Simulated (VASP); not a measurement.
# HgS: excitons from the Bethe-Salpeter equation

Wanted: the lowest vertical excitons of HgS and its absorption. The cell has space group P3_221, a computed entry that need not be the common form of this compound. The start is a computed cell from the Materials Project.

Calculated with VASP 6.6.1; PBE; plane waves and PAW (Hg_sv_GW, S_GW), in the first sound run; inputs show where later runs differ.

This is a report of a sequence of runs, with most program output left out.

**1. The starting structure**

It takes space group P3_221 (No. 154, trigonal). The conventional cell has a = 4.431 Å, b = 4.431 Å, c = 9.746 Å, α = 90.00°, β = 90.00°, γ = 120.00°. Nearest to Hg lie 2 S at 2.39 Å. Nearest to S lie 2 Hg at 2.39 Å. Farther neighbours and most contacts between anions are not listed.

**2. Ground state**

The orbitals come from a self-consistent PBE run with a tight EDIFF and a narrow smearing. KPOINTS_OPT adds the bands along a path, which shows whether the mesh holds the band edges.

INCAR

```
SYSTEM = HgS
PREC = Accurate
ENCUT = 330
EDIFF = 1E-08
NELM = 100
ISMEAR = 0
SIGMA = 0.01
LREAL = .FALSE.
ALGO = Normal
GGA = PE
NBANDS = 48
LORBIT = 11
LWAVE = .TRUE.
LCHARG = .FALSE.
KPAR = 8
```

POSCAR

```
HgS
1.0
    4.4307081365      0.0000000000      0.0000000000
   -2.2153540683      3.8371058030      0.0000000000
    0.0000000000      0.0000000000      9.7455910000
Hg S
3 3
Direct
    0.2415500000      0.0000000000      0.6666666700
    0.7584500000      0.7584500000      0.0000000000
    0.0000000000      0.2415500000      0.3333333300
    0.5434880000      0.0000000000      0.1666666700
    0.4565120000      0.4565120000      0.5000000000
    0.0000000000      0.5434880000      0.8333333300
```

KPOINTS

```
Automatic mesh
0
Gamma
6 6 2
0 0 0
```

KPOINTS_OPT

```
Line mode
12
Line-mode
Reciprocal
  0.00000000   0.00000000   0.00000000 GAMMA
  0.50000000   0.00000000   0.00000000 M

  0.50000000   0.00000000   0.00000000 M
  0.33333333   0.33333333   0.00000000 K

  0.33333333   0.33333333   0.00000000 K
  0.00000000   0.00000000   0.00000000 GAMMA

  0.00000000   0.00000000   0.00000000 GAMMA
  0.00000000   0.00000000   0.50000000 A

  0.00000000   0.00000000   0.50000000 A
  0.50000000   0.00000000   0.50000000 L

  0.50000000   0.00000000   0.50000000 L
  0.33333333   0.33333333   0.50000000 H

  0.33333333   0.33333333   0.50000000 H
  0.00000000   0.00000000   0.50000000 A

  0.50000000   0.00000000   0.50000000 L
  0.50000000   0.00000000   0.00000000 M

  0.33333333   0.33333333   0.00000000 K
  0.33333333   0.33333333   0.50000000 H
```

Potentials, in the order of the species: Hg_sv_GW and S_GW (PBE family, release 64).

Run with:

```console
$ mpirun -np 8 vasp_std
```

It took 2.6 min on 8 MPI ranks of AMD EPYC 7R43, shared host; peak memory 2.2 GiB.

This step gave:

```
free energy (TOTEN)               : -13.59 eV
Fermi energy                      : 2.475 eV
pressure                          : -1.453 GPa
least gap on mesh and path        : 1.669 eV
least direct gap on mesh and path : 1.697 eV
```

The highest empty bands on the path are converged less tightly, to about 0.1 eV. Electronic bands along the path, in eV, zero at the valence-band top; v1 is the highest filled band, c1 the lowest empty one:

| point | v4 | v3 | v2 | v1 | c1 | c2 | c3 | c4 |
| --- | --- | --- | --- | --- | --- | --- | --- | --- |
| Γ | -1.22 | -0.12 | -0.03 | -0.03 | 1.67 | 3.44 | 3.44 | 4.67 |
| 0.45 of the way | -1.22 | -0.71 | -0.36 | -0.14 | 2.33 | 3.33 | 3.80 | 4.13 |
| M | -1.56 | -0.74 | -0.53 | -0.40 | 2.26 | 3.12 | 3.29 | 3.57 |
| 0.45 of the way | -1.53 | -0.75 | -0.65 | -0.56 | 2.45 | 3.06 | 3.47 | 4.10 |
| K | -2.12 | -0.79 | -0.58 | -0.58 | 2.84 | 2.97 | 2.97 | 5.24 |
| 0.45 of the way | -1.38 | -0.79 | -0.78 | -0.23 | 2.82 | 3.10 | 3.62 | 4.47 |
| Γ | -1.22 | -0.12 | -0.03 | -0.03 | 1.67 | 3.44 | 3.44 | 4.67 |
| 0.45 of the way | -1.18 | -0.08 | -0.06 | 0.00 | 1.86 | 3.11 | 3.38 | 4.49 |
| A | -1.15 | -0.08 | -0.02 | -0.02 | 2.45 | 2.45 | 3.25 | 4.51 |
| 0.45 of the way | -1.20 | -0.58 | -0.40 | -0.17 | 2.63 | 2.86 | 3.79 | 4.17 |
| L | -1.47 | -1.37 | -0.46 | -0.44 | 2.34 | 3.04 | 3.36 | 4.01 |
| 0.45 of the way | -1.66 | -1.35 | -0.72 | -0.43 | 2.61 | 3.04 | 3.78 | 3.98 |
| H | -1.72 | -1.30 | -1.30 | -0.51 | 3.05 | 3.41 | 3.41 | 4.92 |
| 0.45 of the way | -1.35 | -0.70 | -0.60 | -0.37 | 2.69 | 2.98 | 3.63 | 4.56 |
| A | -1.15 | -0.08 | -0.02 | -0.02 | 2.45 | 2.45 | 3.25 | 4.51 |
| jump to L | -1.47 | -1.37 | -0.46 | -0.44 | 2.34 | 3.04 | 3.36 | 4.01 |
| 0.45 of the way | -1.53 | -1.06 | -0.51 | -0.41 | 2.48 | 2.75 | 3.50 | 3.80 |
| M | -1.56 | -0.74 | -0.53 | -0.40 | 2.26 | 3.12 | 3.29 | 3.57 |
| jump to K | -2.12 | -0.79 | -0.58 | -0.58 | 2.84 | 2.97 | 2.97 | 5.24 |
| 0.55 of the way | -1.86 | -1.05 | -1.03 | -0.46 | 2.96 | 3.12 | 3.29 | 5.06 |
| H | -1.72 | -1.30 | -1.30 | -0.51 | 3.05 | 3.41 | 3.41 | 4.92 |

Of the projections kept (Hg, S), the largest for each band there, as a share of the weight inside these atoms' spheres; weight between the spheres isn't counted:

| point | v4 | v3 | v2 | v1 | c1 | c2 | c3 | c4 |
| --- | --- | --- | --- | --- | --- | --- | --- | --- |
| Γ | S 0.81 | S 0.88 | S 0.82 | S 0.82 | S 0.62 | S 0.51 | S 0.51 | Hg 0.69 |
| M | S 0.79 | S 0.74 | S 0.75 | S 0.77 | Hg 0.55 | S 0.51 | Hg 0.51 | Hg 0.75 |
| K | S 0.68 | S 0.78 | S 0.75 | S 0.75 | Hg 0.64 | Hg 0.53 | Hg 0.53 | Hg 0.50 |
| Γ | S 0.81 | S 0.88 | S 0.82 | S 0.82 | S 0.62 | S 0.51 | S 0.51 | Hg 0.69 |
| A | S 0.74 | S 0.86 | S 0.81 | S 0.81 | S 0.63 | S 0.63 | Hg 0.78 | S 0.51 |
| L | S 0.68 | S 0.62 | S 0.78 | S 0.80 | S 0.52 | S 0.59 | Hg 0.77 | Hg 0.51 |

The cell has a gap of 1.67 eV on mesh and path. Spin-orbit coupling is left out, which can shift or reorder these edges. Forces of up to 0.054 eV/Å remain in these settings.

**3. Empty bands**

ALGO = Exact makes the empty bands from the converged ground state in one step. LOPTICS writes the k-derivatives of the orbitals (WAVEDER), which give the long-wavelength limit of the screening.

INCAR

```
SYSTEM = HgS
PREC = Accurate
ENCUT = 330
ISMEAR = 0
SIGMA = 0.01
LREAL = .FALSE.
GGA = PE
NBANDS = 384
ALGO = Exact
NELM = 1
LWAVE = .TRUE.
LCHARG = .FALSE.
LOPTICS = .TRUE.
NEDOS = 1000
CSHIFT = 0.1
```

POSCAR is that of step 2.

KPOINTS is that of step 2.

Run with:

```console
$ mpirun -np 8 vasp_std
```

Elapsed: 2.2 min, on 8 MPI ranks; peak memory 2.9 GiB; 18 min of CPU time.

The gap is read on the k-mesh alone, so it is an upper bound where the band edges lie off the mesh, and a coarse mesh can show a gap where there is none.

A gap read on the k-mesh alone can miss the band edges.

Numbers from this step:

```yaml
gap_on_the_k_mesh: 1.685 eV
least_direct_gap_on_the_k_mesh: 1.697 eV
```

WAVECAR now holds 384 bands for 78 electrons. Its independent-particle dielectric tensor has xx, yy, zz = 7.0, 7.0, 8.8 on this mesh. It isn't tested for convergence in mesh or bands and lacks local fields, and at a small direct gap a coarse mesh makes it too large, which overscreens the GW step.

**4. G0W0**

This step: G0W0 on PBE; plane waves and PAW (Hg_sv_GW, S_GW) (VASP 6.6.1).

G0W0 keeps orbitals and screening fixed and shifts each of the lowest NBANDSGW levels once. LWAVE keeps the quasiparticle levels in WAVECAR, and the W files hold the screened interaction for the next step.

INCAR

```
SYSTEM = HgS
PREC = Accurate
ENCUT = 330
ISMEAR = 0
SIGMA = 0.01
LREAL = .FALSE.
GGA = PE
NBANDS = 384
ALGO = EVGW0
NELMGW = 1
ENCUTGW = 100
NOMEGA = 48
PRECFOCK = Fast
NBANDSGW = 48
LWAVE = .TRUE.
LCHARG = .FALSE.
```

POSCAR is that of step 3.

KPOINTS is that of step 3.

Run with:

```console
$ mpirun -np 8 vasp_std
```

Elapsed: 57 min, on 8 MPI ranks; peak memory 4.2 GiB; 7.6 h of CPU time.

Numbers from this step:

* quasiparticle gap on the mesh: 3.191 eV
* smallest direct quasiparticle gap on the mesh: 3.194 eV
* gap of the starting orbitals on the mesh: 1.685 eV

GW takes the gap from 1.685 to 3.191 eV. Spin-orbit coupling is left out. The value holds for 384 bands, ENCUTGW = 100 eV and this mesh, and isn't shown to be converged in them. VASP warns that the automatic setting of its frequency mesh failed and advises more k points, so the value is in doubt.

**5. BSE, Tamm-Dancoff**

This step: BSE on G0W0 on PBE; plane waves and PAW (Hg_sv_GW, S_GW) (VASP 6.6.1).

The Bethe-Salpeter equation adds the screened attraction of electron and hole to the quasiparticle pairs; ANTIRES = 0 leaves out the coupling to antiresonant pairs.

INCAR

```
SYSTEM = HgS
PREC = Accurate
ENCUT = 330
ISMEAR = 0
SIGMA = 0.01
LREAL = .FALSE.
GGA = PE
NBANDS = 384
ALGO = BSE
NBANDSO = 5
NBANDSV = 5
OMEGAMAX = 25
NEDOS = 1000
CSHIFT = 0.1
PRECFOCK = Fast
LWAVE = .FALSE.
LCHARG = .FALSE.
ENCUTGW = 100
ANTIRES = 0
```

POSCAR is that of step 4.

KPOINTS is that of step 4.

Run with:

```console
$ mpirun -np 8 vasp_std
```

Run time: 41 s. Hardware: 8 MPI ranks; peak memory 4 GiB.

Numbers from this step:

```yaml
lowest_excitation: 2.845 eV
```

The imaginary dielectric function has structure finer than the step of the table below, so its rows give means over 1 eV, whole bins alone (the curve runs from 0 to 25 eV). Peaks (eV: height): xx 4.7: 9.59, 5.1: 10.6, 9.9: 9.27; yy 4.7: 9.59, 5.1: 10.6, 9.8: 9.07; zz 4.3: 17.1, 4.7: 18.6, 5.3: 13.0.

From 5 filled and 5 empty bands alone, without any pair above OMEGAMAX = 25 eV, so strength is missing wherever others contribute; lines are broadened by CSHIFT, which also makes the tail under the first line. Table of imaginary dielectric function by photon energy; means over each step:

| photon energy (eV) | xx | yy | zz |
| --- | --- | --- | --- |
| 1 | 0.0255 | 0.0255 | 0.0466 |
| 2 | 0.0785 | 0.0785 | 0.144 |
| 3 | 0.553 | 0.553 | 1.03 |
| 4 | 4.02 | 4.02 | 10.4 |
| 5 | 8.16 | 8.16 | 12.4 |
| 6 | 3.98 | 3.98 | 5.32 |
| 7 | 2.52 | 2.51 | 1.46 |
| 8 | 1.00 | 1.01 | 0.484 |
| 9 | 0.381 | 0.390 | 0.0852 |
| 10 | 2.79 | 2.78 | 0.0409 |
| 11 | 0.120 | 0.117 | 0.0258 |
| 12 | 0.0380 | 0.0376 | 0.0179 |
| 13 | 0.0207 | 0.0206 | 0.0130 |
| 14 | 0.0135 | 0.0134 | 0.00986 |
| 15 | 0.00959 | 0.00954 | 0.00767 |
| 16 | 0.00718 | 0.00715 | 0.00611 |
| 17 | 0.00556 | 0.00556 | 0.00495 |
| 18 | 0.00444 | 0.00444 | 0.00407 |
| 19 | 0.00362 | 0.00360 | 0.00340 |
| 20 | 0.00299 | 0.00299 | 0.00287 |
| 21 | 0.00250 | 0.00250 | 0.00245 |
| 22 | 0.00213 | 0.00212 | 0.00210 |
| 23 | 0.00182 | 0.00182 | 0.00182 |
| 24 | 0.00158 | 0.00158 | 0.00159 |

Some of the lowest 40 states alone, with states under 2.5 meV apart joined, scaled to the strongest line shown. Exciton lines, with heights relative to the strongest:

| position (eV) | lines merged | oscillator strength |
| --- | --- | --- |
| 2.845 | 2 | 13 |
| 2.961 | 1 | 11 |
| 3.276 | 1 | 14 |
| 3.313 | 2 | 13 |
| 3.368 | 2 | 0.1 |
| 3.393 | 1 | 0.0 |
| 3.537 | 2 | 26 |
| 3.544 | 1 | 17 |
| 3.580 | 1 | 0.0 |
| 3.584 | 2 | 6.2 |
| 3.745 | 1 | 0.0 |
| 3.748 | 2 | 7.8 |
| 3.751 | 1 | 11 |
| 3.792 | 2 | 7.3 |
| 3.832 | 1 | 0.0 |
| 3.836 | 2 | 9.0 |
| 3.843 | 3 | 11 |
| 3.870 | 2 | 1.8 |
| 3.904 | 1 | 6.4 |
| 3.944 | 1 | 0.0 |
| 3.994 | 2 | 10 |
| 4.008 | 1 | 100 |

The lowest excitation lies at 2.845 eV, -349 meV against the direct gap of these orbitals, a distance that this coarse mesh makes far too large. Peak heights aren't converged with the mesh, least of all at the onset.

**6. Without the electron-hole attraction**

This step: BSE on G0W0 on PBE, without the electron-hole attraction; plane waves and PAW (Hg_sv_GW, S_GW) (VASP 6.6.1).

LADDER = .FALSE. removes the attraction and keeps the local fields, which shows what the attraction does.

INCAR: that of step 5 with these lines changed.

```diff
@@ -19 +19,2 @@
 ANTIRES = 0
+LADDER = .FALSE.
```

POSCAR is that of step 5.

KPOINTS is that of step 5.

Run with:

```console
$ mpirun -np 8 vasp_std
```

It took 25 s on 8 MPI ranks; peak memory 2.8 GiB; 3.2 min of CPU time.

This step gave:

| Property | Result |
| --- | --- |
| lowest excitation | 3.200 eV |

The imaginary dielectric function has structure finer than the step of the table below, so its rows give means over 1 eV, whole bins alone (the curve runs from 0 to 25 eV). Peaks (eV: height): xx 5.8: 8.55, 7.3: 5.89, 11.0: 11.5; yy 5.8: 8.55, 7.3: 5.89, 11.0: 11.6; zz 4.8: 11.3, 5.3: 14.3, 5.8: 10.9, 6.6: 7.83, 7.2: 13.5.

From 5 filled and 5 empty bands alone, without any pair above OMEGAMAX = 25 eV, so strength is missing wherever others contribute; lines are broadened by CSHIFT, which also makes the tail under the first line. Imaginary dielectric function against photon energy; means over each step:

| photon energy (eV) | xx | yy | zz |
| --- | --- | --- | --- |
| 1 | 0.0146 | 0.0146 | 0.0246 |
| 2 | 0.0375 | 0.0375 | 0.0638 |
| 3 | 0.141 | 0.141 | 0.208 |
| 4 | 0.912 | 0.912 | 1.74 |
| 5 | 4.68 | 4.68 | 9.97 |
| 6 | 6.48 | 6.48 | 7.69 |
| 7 | 4.43 | 4.43 | 8.94 |
| 8 | 2.30 | 2.30 | 2.38 |
| 9 | 0.592 | 0.594 | 0.347 |
| 10 | 0.255 | 0.262 | 0.0835 |
| 11 | 3.63 | 3.62 | 0.0462 |
| 12 | 0.182 | 0.176 | 0.0288 |
| 13 | 0.0471 | 0.0466 | 0.0199 |
| 14 | 0.0241 | 0.0240 | 0.0145 |
| 15 | 0.0153 | 0.0152 | 0.0110 |
| 16 | 0.0106 | 0.0106 | 0.00853 |
| 17 | 0.00790 | 0.00789 | 0.00679 |
| 18 | 0.00610 | 0.00609 | 0.00551 |
| 19 | 0.00486 | 0.00484 | 0.00456 |
| 20 | 0.00396 | 0.00396 | 0.00381 |
| 21 | 0.00327 | 0.00326 | 0.00322 |
| 22 | 0.00274 | 0.00273 | 0.00275 |
| 23 | 0.00233 | 0.00232 | 0.00236 |
| 24 | 0.00200 | 0.00199 | 0.00205 |

The lowest excitation lies at 3.200 eV, +355 meV against the Tamm-Dancoff singlet. Peak heights aren't converged with the mesh, least of all at the onset.

**7. Independent quasiparticles**

This step: BSE on G0W0 on PBE, independent quasiparticles; plane waves and PAW (Hg_sv_GW, S_GW) (VASP 6.6.1).

With LADDER and LHARTREE off the pairs don't interact at all, so the lowest line must equal the direct gap.

INCAR: that of step 6 with these lines changed.

```diff
@@ -20 +20,2 @@
 LADDER = .FALSE.
+LHARTREE = .FALSE.
```

POSCAR is that of step 6.

KPOINTS is that of step 6.

Run with:

```console
$ mpirun -np 8 vasp_std
```

Run time: 10 s. Hardware: 8 MPI ranks; peak memory 2.7 GiB; 76 s of CPU time.

This step gave:

```yaml
lowest_excitation: 3.194 eV
```

The imaginary dielectric function has structure finer than the step of the table below, so its rows give means over 0.5 eV, whole bins alone (the curve runs from 0 to 25 eV). Peaks (eV: height): xx 5.68: 12.2, 7.26: 5.88; zz 4.75: 12.6, 5.26: 15.9, 5.68: 13.6, 6.31: 10.8, 6.88: 10.00.

From 5 filled and 5 empty bands alone, without any pair above OMEGAMAX = 25 eV, so strength is missing wherever others contribute; lines are broadened by CSHIFT, which also makes the tail under the first line. The imaginary dielectric function by photon energy; means over each step:

| photon energy (eV) | xx | zz |
| --- | --- | --- |
| 0.5 | 0.00865 | 0.0127 |
| 1.0 | 0.0183 | 0.0268 |
| 1.5 | 0.0303 | 0.0446 |
| 2.0 | 0.0469 | 0.0696 |
| 2.5 | 0.0740 | 0.110 |
| 3.0 | 0.162 | 0.208 |
| 3.5 | 0.345 | 0.615 |
| 4.0 | 0.824 | 1.46 |
| 4.5 | 4.03 | 7.31 |
| 5.0 | 6.59 | 12.1 |
| 5.5 | 10.1 | 12.0 |
| 6.0 | 8.33 | 8.48 |
| 6.5 | 5.49 | 9.12 |
| 7.0 | 5.01 | 6.98 |
| 7.5 | 4.03 | 2.35 |
| 8.0 | 1.19 | 1.14 |
| 8.5 | 0.509 | 0.522 |
| 9.0 | 0.260 | 0.178 |
| 9.5 | 0.0988 | 0.0937 |
| 10.0 | 0.0574 | 0.0645 |
| 10.5 | 0.0415 | 0.0484 |
| 11.0 | 0.0318 | 0.0378 |
| 11.5 | 0.0252 | 0.0303 |
| 12.0 | 0.0205 | 0.0249 |
| 12.5 | 0.0170 | 0.0207 |
| 13.0 | 0.0143 | 0.0176 |
| 13.5 | 0.0122 | 0.0150 |
| 14.0 | 0.0104 | 0.0130 |
| 14.5 | 0.00905 | 0.0113 |
| 15.0 | 0.00794 | 0.00993 |
| 15.5 | 0.00701 | 0.00877 |
| 16.0 | 0.00622 | 0.00778 |
| 16.5 | 0.00553 | 0.00694 |
| 17.0 | 0.00496 | 0.00626 |
| 17.5 | 0.00446 | 0.00563 |
| 18.0 | 0.00405 | 0.00511 |
| 18.5 | 0.00366 | 0.00463 |
| 19.0 | 0.00334 | 0.00421 |
| 19.5 | 0.00305 | 0.00386 |
| 20.0 | 0.00279 | 0.00354 |
| 20.5 | 0.00256 | 0.00325 |
| 21.0 | 0.00236 | 0.00300 |
| 21.5 | 0.00218 | 0.00278 |
| 22.0 | 0.00202 | 0.00257 |
| 22.5 | 0.00187 | 0.00239 |
| 23.0 | 0.00174 | 0.00222 |
| 23.5 | 0.00163 | 0.00206 |
| 24.0 | 0.00151 | 0.00193 |
| 24.5 | 0.00141 | 0.00180 |

The lowest excitation lies at 3.194 eV, +349 meV against the Tamm-Dancoff singlet. Peak heights aren't converged with the mesh, least of all at the onset.

**8. Summary**

This step: BSE on G0W0 on PBE; plane waves and PAW (VASP 6.6.1).

This step runs nothing: it gathers the runs above.

Cost is wall time times ranks on a shared host, for this step alone, without the steps before it. Excitations by level:

| level | first excitation (eV) | cost (core minutes) |
| --- | --- | --- |
| BSE, Tamm-Dancoff | 2.845 | 5.47 |
| without the electron-hole attraction | 3.2 | 3.33 |
| independent quasiparticles | 3.194 | 1.39 |

**9. Results**

| Property | Result |
| --- | --- |
| BSE, Tamm-Dancoff | lowest vertical excitation 2.845 eV; direct gap 3.194 eV |
| without the electron-hole attraction | lowest vertical excitation 3.200 eV; direct gap 3.194 eV |
| independent quasiparticles | lowest vertical excitation 3.194 eV; direct gap 3.194 eV |

In words: The Bethe-Salpeter equation puts the lowest vertical singlet excitation at 2.845 eV, 0.35 eV below the direct gap of 3.194 eV; the states within 10 meV of it carry 8 % of the strength of the strongest such group among the lowest 40 states. The attraction moves the centre of weight of eps2 xx over the computed range by -1.06 eV against the run without the attraction, a shift that holds the same mesh error. The binding energy was not obtained: in a well-screened crystal the exciton spreads over many cells, and on this mesh its distance from the gap is set by the mesh and is far too large. On such a mesh the heights of single peaks aren't converged either. Bands, response cutoff and mesh of the GW step weren't tested in this session. Only the bands set by NBANDSO and NBANDSV form pairs, and any pair above OMEGAMAX = 25 eV is dropped, so the spectrum is that of this window; the window can cut degenerate bands, and the ratio of directions in the curves is that of the window, not of the crystal. VASP warned in the GW step that its automatic frequency mesh may not suit quasiparticle energies. Spin-orbit coupling is left out; with Hg in the cell it can split or shift band edges, by an amount that depends on which atoms form them and isn't tested here, and in small-gap compounds of such heavy atoms it can invert the bands. Not tabulated here, as repeats of values shown or as unfit to read for their mesh, reference level or band range: eps2 curves (empty bands); eps1 curves and static values (BSE, empty bands, independent quasiparticles, without the electron-hole attraction); exciton binding energies (BSE); line lists of runs without attraction (independent quasiparticles, without the electron-hole attraction).

**A fault in the set-up: too few frequencies**

Before these numbers are used, one warning in the log of the run of step 4 needs an answer:

```text
|     Automatic setting of frequency mesh for GW failed. Frequency mesh       |
|     properly not suitable for determining QP energies. Consider             |
|     increasing number of kpoints.                                           |
```

The input set NOMEGA = 48 and nothing else about the grid, which reaches 223 eV with a spacing of 1.52 eV near 10 eV. Its first step, 1.62 eV, is too large beside a starting gap of 1.68 eV. The warning suggests more k points, but the grid itself can be refined on the same mesh. A coarse grid also brings a wide broadening, because the default CSHIFT goes as OMEGAMAX/NOMEGA, and that shifts the quasiparticle levels.

The rerun takes more frequencies, sets the end of the grid's dense part (OMEGAMAX), and fixes CSHIFT so that grid and broadening can be tested one at a time. After a fresh ground state and empty bands, the GW step runs with these changes:

```diff
-NOMEGA = 48
+NOMEGA = 384
+MAXMEM = 1400
+OMEGAMAX = 30
+CSHIFT = 0.2
```

MAXMEM only caps each rank's memory. Started by `mpirun -np 32 vasp_std`, it gives these band edges in OUTCAR:

```text
 k-point   8 :       0.0000    0.0000    0.5000
  band No.  KS-energies  QP-energies   sigma(KS)   V_xc(KS)     V^pw_x(r,r')   Z            occupation Imag(sigma)
    ...
     39       2.2731       1.7358     -14.9131     -14.1745     -17.3195       0.7275       2.0000       0.0460
    ...
 k-point   1 :       0.0000    0.0000    0.0000
  band No.  KS-energies  QP-energies   sigma(KS)   V_xc(KS)     V^pw_x(r,r')   Z            occupation Imag(sigma)
    ...
     40       3.9578       4.3817     -13.7288     -14.2800     -11.1634       0.7691       0.0000      -0.0314
```

The series that tests it:

| run | NOMEGA | OMEGAMAX (eV) | CSHIFT (eV) | spacing near 10 eV (eV) | grid warning | gap (eV) | wall time |
| --- | --- | --- | --- | --- | --- | --- | --- |
| first run | 48 | default | default | 1.52 | yes | 3.191 | 57 min |
| the same again | 48 | default | default | 1.52 | yes | 3.191 | 19 min |
| test | 192 | 30 | 0.4 | 0.30 | no | 2.659 | 23 min |
| test | 192 | 30 | 0.2 | 0.30 | no | 2.644 | 21 min |
| rerun | 384 | 30 | 0.2 | 0.15 | no | 2.646 | 22 min |

Doubling the grid from 192 to 384 points moves the gap by 2 meV, and the warning is gone. Halving the broadening from 0.4 to 0.2 eV moves it by 15 meV. So the frequency integration is now good to about 0.02 eV. The first run was on 8 MPI ranks of AMD EPYC 7R43 (Zen 3), shared host. The new runs used another build of VASP 6.6.1, on 32 MPI ranks of AMD EPYC (Zen 4) in a virtual machine, shared host.

The Bethe-Salpeter steps read the quasiparticle levels and the screening, so they were run again on the new ones:

| step | lowest excitation, first (eV) | rerun (eV) | below the direct gap, first (eV) | below it, rerun (eV) | wall time |
| --- | --- | --- | --- | --- | --- |
| BSE, Tamm-Dancoff | 2.845 | 2.369 | 0.349 | 0.281 | 41 s → 15 s |
| without the electron-hole attraction | 3.200 | 2.657 | -0.006 | -0.006 | 25 s → 11 s |
| independent quasiparticles | 3.194 | 2.651 | 0.000 | 0.000 | 10 s → 6.4 s |

The quasiparticle gap on this mesh is 2.65 eV, not 3.19 eV: the first grid put it 0.54 eV (21 %) too high. The GW correction to the starting gap is +0.96 eV in place of +1.51 eV. The smallest direct gap goes from 3.19 to 2.65 eV. Any other number above that rests on the quasiparticle levels is still that of the coarse grid. The reruns keep the bands, response cutoff and k mesh of the first, so they say nothing about convergence in those.

[Lines on the potential files, build, host, timing and source positions are cut from VASP's logs without a mark.]

[Logs are printed without paths, hosts, clocks, repeated set-up lines and the standing remarks that a program may print on its own settings, such as how far it seeks lower states.]

[Hosts, paths, dates, database ids (printed as entryN), source tags and the programs' standing remarks are cut or masked in the printed files.]

[Pressures printed for these runs are not shown converged in the cutoff: they can be off by several GPa and have the wrong sign.]

[In band tables of VASP the shares of atoms and orbitals are scaled to a sum of 1 inside the atoms' spheres.]
